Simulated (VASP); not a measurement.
**Band-edge properties of NiO**

Aim: the gap of NiO, the masses at its band edges and their response to strain. The start is a cell from a database of measured crystal structures.

Method: PBE, spin-polarised from a ferromagnetic start; plane waves and PAW (Ni, O), in VASP 6.6.1.

### 1. The structure

The structure is cubic, space group Fm-3m (No. 225). Conventional cell: a = 4.172 Å, b = 4.172 Å, c = 4.172 Å, α = 90.00°, β = 90.00°, γ = 90.00°. Ni has 6 O at 2.09 Å nearest. Nearest to O lie 6 Ni at 2.09 Å. Farther neighbours and most contacts between anions are not listed.

As a file:

```cif
data_structure
_symmetry_space_group_name_H-M 'Fm-3m'
_symmetry_Int_Tables_number 225
_cell_length_a 4.1718
_cell_length_b 4.1718
_cell_length_c 4.1718
_cell_angle_alpha 90.000
_cell_angle_beta 90.000
_cell_angle_gamma 90.000
_cell_volume 72.61
loop_
_atom_site_label
_atom_site_type_symbol
_atom_site_symmetry_multiplicity
_atom_site_Wyckoff_symbol
_atom_site_fract_x
_atom_site_fract_y
_atom_site_fract_z
_atom_site_occupancy
Ni1 Ni 4 a 0.00000 0.00000 0.00000 1
O1 O 4 b 0.50000 0.00000 0.00000 1
```

### 2. Relaxation of the atoms

The cell is kept as given; the atoms are relaxed first, so that no residual force shifts the band edges.

File INCAR:

```
SYSTEM = NiO
PREC = Accurate
ENCUT = 520
EDIFF = 1E-06
NELM = 100
ISMEAR = 0
SIGMA = 0.02
LREAL = .FALSE.
ALGO = Normal
GGA = PE
NBANDS = 17
ISPIN = 2
MAGMOM = 2 1
LMAXMIX = 4
LORBIT = 11
LWAVE = .FALSE.
LCHARG = .FALSE.
KPAR = 4
IBRION = 2
NSW = 40
ISIF = 2
EDIFFG = -0.005
```

File POSCAR:

```
NiO
1.0
    0.0000000000      2.0859020000      2.0859020000
    2.0859020000      0.0000000000      2.0859020000
    2.0859020000      2.0859020000      0.0000000000
Ni O
1 1
Direct
    0.0000000000      0.0000000000      0.0000000000
    0.5000000000      0.5000000000      0.5000000000
```

File KPOINTS:

```
Automatic mesh
0
Gamma
12 12 12
0 0 0
```

PAW data sets: Ni and O (PBE family, release 64).

Launch:

```sh
> mpirun -np 4 vasp_std
```

Log:

```text
[banner, memory and clock lines left out]
running    4 mpi-ranks, on    1 nodes
 distrk:  each k-point on    1 cores,    4 groups
 distr:  one band on    1 cores,    1 groups

 POSCAR found type information on POSCAR NiO
 POSCAR found :  2 types and       2 ions
 LDA part: xc-table for (Slater+PW92), standard interpolation
 POSCAR, INCAR and KPOINTS ok, starting setup
 FFT: planning ... GRIDC
 FFT: planning ... GRID_SOFT
 FFT: planning ... GRID
 WAVECAR not read
 entering main loop
       N       E                     dE             d eps       ncg     rms          rms(c)
DAV:   1     0.777055594046E+02    0.77706E+02   -0.75978E+03  5208   0.118E+03
DAV:   2    -0.905050912830E+01   -0.86756E+02   -0.76090E+02  5228   0.240E+02
DAV:   3    -0.134404622169E+02   -0.43900E+01   -0.42562E+01  5839   0.568E+01
DAV:   4    -0.134783625605E+02   -0.37900E-01   -0.37883E-01  6003   0.515E+00
DAV:   5    -0.134790024778E+02   -0.63992E-03   -0.63986E-03  5971   0.676E-01    0.156E+01
DAV:   6    -0.125495426980E+02    0.92946E+00   -0.13074E+01  5771   0.671E+01    0.185E+01
DAV:   7    -0.114213422584E+02    0.11282E+01   -0.45629E+00  5883   0.528E+01    0.597E+00
DAV:   8    -0.113841627656E+02    0.37179E-01   -0.29822E-01  6450   0.702E+00    0.327E+00
DAV:   9    -0.113785301090E+02    0.56327E-02   -0.21841E-02  7022   0.200E+00    0.997E-01
DAV:  10    -0.113783556000E+02    0.17451E-03   -0.35021E-03  5890   0.901E-01    0.176E-01
DAV:  11    -0.113784962126E+02   -0.14061E-03   -0.19799E-04  6165   0.198E-01    0.101E-01
DAV:  12    -0.113785368684E+02   -0.40656E-04   -0.57082E-05  6431   0.149E-01    0.458E-02
DAV:  13    -0.113785629165E+02   -0.26048E-04   -0.46854E-05  6140   0.128E-01    0.546E-02
DAV:  14    -0.113785670086E+02   -0.40921E-05   -0.67318E-06  5767   0.233E-02    0.537E-02
DAV:  15    -0.113785996155E+02   -0.32607E-04   -0.25361E-05  5636   0.113E-01    0.656E-02
DAV:  16    -0.113784262397E+02    0.17338E-03   -0.54256E-04  5684   0.538E-01    0.966E-02
DAV:  17    -0.113785308374E+02   -0.10460E-03   -0.14589E-04  5618   0.286E-01    0.387E-02
DAV:  18    -0.113785581584E+02   -0.27321E-04   -0.41605E-05  5750   0.142E-01    0.296E-02
DAV:  19    -0.113785909423E+02   -0.32784E-04   -0.40531E-05  6461   0.134E-01    0.368E-02
DAV:  20    -0.113786033793E+02   -0.12437E-04   -0.80786E-06  6593   0.477E-02    0.376E-02
DAV:  21    -0.113786315594E+02   -0.28180E-04   -0.28975E-05  5840   0.124E-01    0.344E-02
DAV:  22    -0.113786429060E+02   -0.11347E-04   -0.11702E-05  6616   0.625E-02    0.298E-02
DAV:  23    -0.113786587678E+02   -0.15862E-04   -0.20646E-05  5846   0.105E-01    0.216E-02
DAV:  24    -0.113786519600E+02    0.68078E-05   -0.63667E-06  5632   0.516E-02    0.233E-02
DAV:  25    -0.113786653869E+02   -0.13427E-04   -0.20393E-05  5760   0.109E-01    0.146E-02
DAV:  26    -0.113786708628E+02   -0.54759E-05   -0.16499E-05  6429   0.846E-02    0.690E-03
DAV:  27    -0.113786716843E+02   -0.82151E-06   -0.27461E-06  4491   0.181E-02
   1 F= -.11378672E+02 E0= -.11378458E+02  d E =-.113787E+02  mag=     1.5009
 curvature:   0.00 expect dE= 0.000E+00 dE for cont linesearch  0.000E+00
 trial: gam= 0.00000 g(F)=  0.147E-64 g(S)=  0.000E+00 ort = 0.000E+00 (trialstep = 0.100E+01)
 search vector abs. value=  0.100E-09
 reached required accuracy - stopping structural energy minimisation
```

The job ended after 33 s (4 MPI ranks of AMD EPYC 7R43, shared host; peak memory 0.52 GiB).

The logs omit lines about the potential files and the build; timing stands in the text.

From OUTCAR (step 2):

```text
ion  position               nearest neighbor table
   1  0.000  0.000  0.000-   2 2.09   2 2.09   2 2.09   2 2.09   2 2.09   2 2.09
   2  0.500  0.500  0.500-   1 2.09   1 2.09   1 2.09   1 2.09   1 2.09   1 2.09

  LATTYP: Found a face centered cubic cell.
 ALAT       =     4.1718040000

 Subroutine GETGRP returns: Found 48 space group operations
 (whereof 48 operations were pure point group operations)

The static configuration has the point symmetry O_h .

 Found     72 irreducible k-points:

   k-points           NKPTS =     72   k-points in BZ     NKDIM =     72   number of bands    NBANDS=     17

   dimension x,y,z NGX =    24 NGY =   24 NGZ =   24
   dimension x,y,z NGXF=    48 NGYF=   48 NGZF=   48

   ENCUT  =  520.0 eV  38.22 Ry    6.18 a.u.   5.48  5.48  5.48*2*pi/ulx,y,z

   NELECT =      16.0000    total number of electrons

 k-points in reciprocal lattice and weights: Automatic mesh
   0.00000000  0.00000000  0.00000000       0.001
   0.08333333  0.00000000  0.00000000       0.005
   0.16666667  0.00000000  0.00000000       0.005
   0.25000000  0.00000000  0.00000000       0.005
   0.33333333  0.00000000  0.00000000       0.005
   0.41666667  0.00000000  0.00000000       0.005
   0.50000000  0.00000000  0.00000000       0.002
   0.08333333  0.08333333  0.00000000       0.003
   0.16666667  0.08333333  0.00000000       0.014
[...]
-0.33333333  0.50000000  0.16666667       0.007
  -0.25000000  0.50000000  0.25000000       0.003

 average (electrostatic) potential at core
       1 -83.7158       2 -68.2791

 E-fermi :   7.9718

 spin component 1
 k-point     1 :       0.0000    0.0000    0.0000
  band No.  band energies     occupation
    ...
      5       5.1148      1.00000
      6       5.1148      1.00000
      7       5.4096      1.00000
      8       5.4096      1.00000
      9       5.4096      1.00000
     10       9.5001      0.00000
     11      25.8169      0.00000
     12      26.9129      0.00000
     13      26.9129      0.00000
     14      26.9129      0.00000
    ...

 k-point     2 :       0.0833    0.0000    0.0000
  band No.  band energies     occupation
    ...
      5       5.4140      1.00000
      6       5.4140      1.00000
      7       5.6423      1.00000
      8       5.8409      1.00000
      9       5.8409      1.00000
     10       9.9906      0.00000
     11      24.1685      0.00000
     12      26.6588      0.00000
     13      26.6588      0.00000
     14      27.7502      0.00000
    ...

 k-point     3 :       0.1667    0.0000    0.0000
  band No.  band energies     occupation
    ...
      5       5.5536      1.00000
      6       5.5536      1.00000
      7       5.8600      1.00000
      8       6.6134      1.00000
      9       6.6134      1.00000
     10      11.0651      0.00000
     11      22.0315      0.00000
     12      25.6738      0.00000
     13      25.6738      0.00000
     14      28.1492      0.00000
    ...

 k-point     4 :       0.2500    0.0000    0.0000
  band No.  band energies     occupation
    ...
      5       5.7412      1.00000
      6       5.7412      1.00000
      7       6.0803      1.00000
      8       7.3157      1.00000
      9       7.3157      1.00000
     10      12.2049      0.00000
     11      20.1567      0.00000
     12      24.3089      0.00000
     13      24.3089      0.00000
     14      28.4025      0.00000
    ...

 k-point     5 :       0.3333    0.0000    0.0000
  band No.  band energies     occupation
    ...
      5       5.9344      1.00000
      6       5.9344      1.00000
      7       6.3255      1.00000
      8       7.8824      1.00000
      9       7.8824      1.00000
     10      13.0725      0.00000
     11      18.7960      0.00000
     12      23.1005      0.00000
     13      23.1006      0.00000
     14      28.7319      0.00000
    ...

 k-point     6 :       0.4167    0.0000    0.0000
  band No.  band energies     occupation
    ...
      3       2.1884      1.00000
      4       2.1884      1.00000
      5       6.0801      1.00000
      6       6.0801      1.00000
      7       6.5406      1.00000
      8       8.2557      0.00000
      9       8.2557      0.00000
     10      13.4785      0.00000
     11      18.1002      0.00000
     12      22.2929      0.00000
    ...

  Total        0.3895460      0.3895460      0.3895460      0.0000000      0.0000000      0.0000000
  in kB       34.3841003     34.3841003     34.3841003      0.0000000      0.0000000      0.0000000
  external PRESSURE =      34.3841003 kB  Pullay stress =       0.0000000 kB

  energy-cutoff  :      520.00
  volume of cell :       18.15
      direct lattice vectors                 reciprocal lattice vectors
     0.000000000  2.085902000  2.085902000    -0.239704454  0.239704454  0.239704454
     2.085902000  0.000000000  2.085902000     0.239704454 -0.239704454  0.239704454
     2.085902000  2.085902000  0.000000000     0.239704454  0.239704454 -0.239704454

 POSITION                                       TOTAL-FORCE (eV/Angst)
 -----------------------------------------------------------------------------------
      0.00000      0.00000      0.00000         0.000000      0.000000      0.000000
      2.08590      2.08590      2.08590         0.000000      0.000000     -0.000000
 -----------------------------------------------------------------------------------
    total drift:                                0.000000     -0.000000     -0.000000

  FREE ENERGIE OF THE ION-ELECTRON SYSTEM (eV)
  ---------------------------------------------------
  free  energy   TOTEN  =       -11.3786716843 eV

  energy  without entropy=      -11.3782449153  energy(sigma->0) =      -11.37845830

 reached required accuracy - stopping structural energy minimisation

 total charge
# of ion       s       p       d       tot
------------------------------------------
    1        0.330   0.402   8.280   9.013
    2        1.560   3.407   0.000   4.968
--------------------------------------------------
tot          1.891   3.810   8.280  13.981

 magnetization (x)
# of ion       s       p       d       tot
------------------------------------------
    1        0.011   0.014   1.221   1.246
    2        0.025   0.195   0.000   0.221
--------------------------------------------------
tot          0.036   0.210   1.221   1.466

[... 6 further parts left out ...]
```

The magnetic state follows from one typed start and may not be the lowest. LASPH is off, so gradient terms of the non-spherical density inside the spheres are left out; for open d or f shells this can shift gaps and moments. Oxides and halides of Ni are often magnetic insulators, and a metal at this level, without U or exact exchange, may be an artefact. The run keeps the 48 symmetry operations of its start, so it cannot find a distortion of lower symmetry.

The forces vanish from the start, and no atom moves.

Numbers from this step:

```
SCF cycles                                        : 27
electrons                                         : 16
bands                                             : 17
irreducible k-points                              : 72
symmetry operations                               : 48
free energy (TOTEN)                               : -11.38 eV
energy at zero smearing                           : -11.38 eV
Fermi energy                                      : 7.972 eV
pressure                                          : 3.438 GPa
moment of the cell, from the last line of the log : 1.501 μB
metallic                                          : yes
```

Spin moment in the PAW sphere by atom:

```csv
atom,spin moment in the PAW sphere (μB)
Ni1,1.25
O2,0.22
```

### Correction: LASPH was left off

The input of the relaxation in step 2 doesn't set LASPH, which is off by default. Inside the PAW spheres, exchange and correlation then miss part of what the density's non-spherical shape contributes. That usually matters most for d and f shells, such as those of Ni, and VASP doesn't warn of it.

The rerun turns LASPH on. Its thresholds are tighter too, and the first input is also run with tightened thresholds, to tell their effect from the setting's. Changes to INCAR:

```diff
-EDIFF = 1E-06
+EDIFF = 1E-08
-NELM = 100
+NELM = 300
-NSW = 40
+NSW = 200
-EDIFFG = -0.005
+EDIFFG = -0.002
+LASPH = .TRUE.
```

Started by `mpirun -np 4 vasp_std`, it ends with:

```text
DAV:  17    -0.114697345369E+02   -0.68964E-07   -0.51355E-08  6423   0.446E-03    0.336E-04
DAV:  18    -0.114697345261E+02    0.10843E-07   -0.62665E-09  3183   0.784E-04    0.192E-04
DAV:  19    -0.114697345208E+02    0.52914E-08   -0.11047E-09  2667   0.541E-04
   1 F= -.11469735E+02 E0= -.11469605E+02  d E =-.114697E+02  mag=     1.6481
 curvature:   0.00 expect dE= 0.000E+00 dE for cont linesearch  0.000E+00
 trial: gam= 0.00000 g(F)=  0.241E-60 g(S)=  0.000E+00 ort = 0.000E+00 (trialstep = 0.100E+01)
 search vector abs. value=  0.100E-09
 reached required accuracy - stopping structural energy minimisation
```

Before and after:

| run | LASPH | pressure (GPa) | moment of the cell (μB) | largest atomic moment (μB) | wall time |
| --- | --- | --- | --- | --- | --- |
| first run | off | 3.44 | 1.501 | 1.246 | 33 s |
| tighter thresholds | off | 3.51 | 1.505 | 1.248 | 29 s |
| rerun | on | 4.77 | 1.648 | 1.364 | 22 s |

The first run was on 4 MPI ranks of AMD EPYC 7R43 (Zen 3), shared host. The new runs used another build of VASP 6.6.1, on 4 MPI ranks of AMD EPYC (Zen 3) in a virtual machine, shared host.

The pressure goes from 3.44 to 4.77 GPa, the moment of the cell goes from 1.501 to 1.648 μB (+9.8 %) and the largest atomic moment goes from 1.246 to 1.364 μB (+9.5 %). These values supersede the first ones. Other numbers and conclusions above still rest on the first settings, and may be off too.

(Continued in part 2 of 2.)

[Lines on the potential files, build, host, timing and source positions are cut from VASP's logs without a mark.]

[Logs are printed without paths, hosts, clocks, repeated set-up lines and the standing remarks that a program may print on its own settings, such as how far it seeks lower states.]

[Hosts, paths, dates, database ids (printed as entryN), source tags and the programs' standing remarks are cut or masked in the printed files.]

[In band tables of VASP the shares of atoms and orbitals are scaled to a sum of 1 inside the atoms' spheres.]
